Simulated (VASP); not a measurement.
Here is a VASP 6.6.1 calculation.

The input INCAR:

```
SYSTEM = Si3BTe2
PREC     = Accurate       ! precision mode
ENCUT    = 600            ! plane-wave cutoff, eV
EDIFF    = 1E-6           ! SCF threshold, eV
ISMEAR   = 0              ! smearing method
SIGMA    = 0.1            ! smearing width, eV
LREAL    = .False.        ! projectors in reciprocal space
LASPH    = .True.         ! aspherical terms in the spheres
NELM     = 100            ! most SCF steps
ALGO     = Normal         ! electronic algorithm
ISIF     = 3              ! what is computed and relaxed
LWAVE    = .False.        ! write WAVECAR
LCHARG   = .False.        ! write CHGCAR
GGA      = PE             ! functional
IBRION   = 2              ! ionic algorithm
NSW      = 90             ! ionic steps
EDIFFG   = -0.04          ! ionic threshold
```

KPOINTS

```
regular mesh
0
Gamma
  6 6 2
  0 0 0
```

The input POSCAR:

```
Si3BTe2
1.0
    3.5985582700      0.0000000000      0.0000000000
    0.0000000000      3.5985582700      0.0000000000
    0.0000000000      0.0000000000     11.3948840700
Si B Te
3 1 2
Direct
    0.5000000000      0.5000000000      0.1787200000
    0.5000000000      0.5000000000      0.5000000000
    0.5000000000      0.5000000000      0.8212800000
    0.0000000000      0.0000000000      0.0000000000
    0.0000000000      0.0000000000      0.3334420000
    0.0000000000      0.0000000000      0.6665580000
```

Potentials or basis: VASP PAW PBE potentials, release 64 (Si, B, Te).

Run with:

```bash
$ cat potpaw_PBE.64/Si/POTCAR potpaw_PBE.64/B/POTCAR potpaw_PBE.64/Te/POTCAR > POTCAR
$ mpirun -np 1 vasp_std > vasp.out
```

(1) What does it give for the space group after relaxing (to 0.1 Å)?

(2) What does it give for the relaxed cell?

(3) Estimate the relaxed volume.

Answers

(1) P4/mmm (No. 123).

(2) a = 3.331 Å, b = 3.331 Å, c = 9.842 Å, α = 90.00°, β = 90.00°, γ = 90.00°.

(3) 18.20 Å³/atom.

Caveat: the volume moved by over 15 % at a fixed basis, so the end points are rough; the highest band isn't always empty, so the run may have too few bands.

The PBE cell relaxation behind this (6 atoms in its input) needed 24 min of wall time on one MPI rank of virtual AMD Turin. The host was shared, so the time is rough.

Refining the calculation:

There is a warning in the output of the VASP run above:

```
Your highest band is occupied at some k-points! Unless you are
performing a calculation for an insulator or semiconductor, without
unoccupied bands, you have included TOO FEW BANDS!! Please increase
the parameter NBANDS in file INCAR to ensure that the highest band
is unoccupied at all k-points. It is always recommended to include
a few unoccupied bands to accelerate the convergence of
molecular-dynamics runs (even for insulators or semiconductors),
since the presence of unoccupied bands improves wavefunction
prediction and helps to suppress 'band-crossings'.
```

With 17 bands the highest one wasn't always empty. A run without an empty band can't tell whether further states should be occupied, and if they should, its results are off.

So the calculation was run again with this line in the INCAR, and nothing else changed:

```
NBANDS = 24
```

The warning no longer appears.

|  | first run | second run |
| --- | --- | --- |
| energy per atom, σ → 0 (eV) | -3.9555 | -4.0511 |
| relaxed volume per atom (Å³) | 18.20 | 19.39 |
| relaxed length of the first cell vector (Å) | 3.331 | 3.019 |
| relaxed length of the third cell vector (Å) | 9.842 | 12.761 |

The two relaxations end in noticeably different cells, so the difference may come largely from reaching another minimum, and not from the setting alone. The second run's values belong to that other cell.

Both runs used VASP 6.6.1, the later one in a build with local bug fixes that don't change this comparison. The second took 40 min on one core of an Intel Xeon Platinum 8375C, on a shared host.
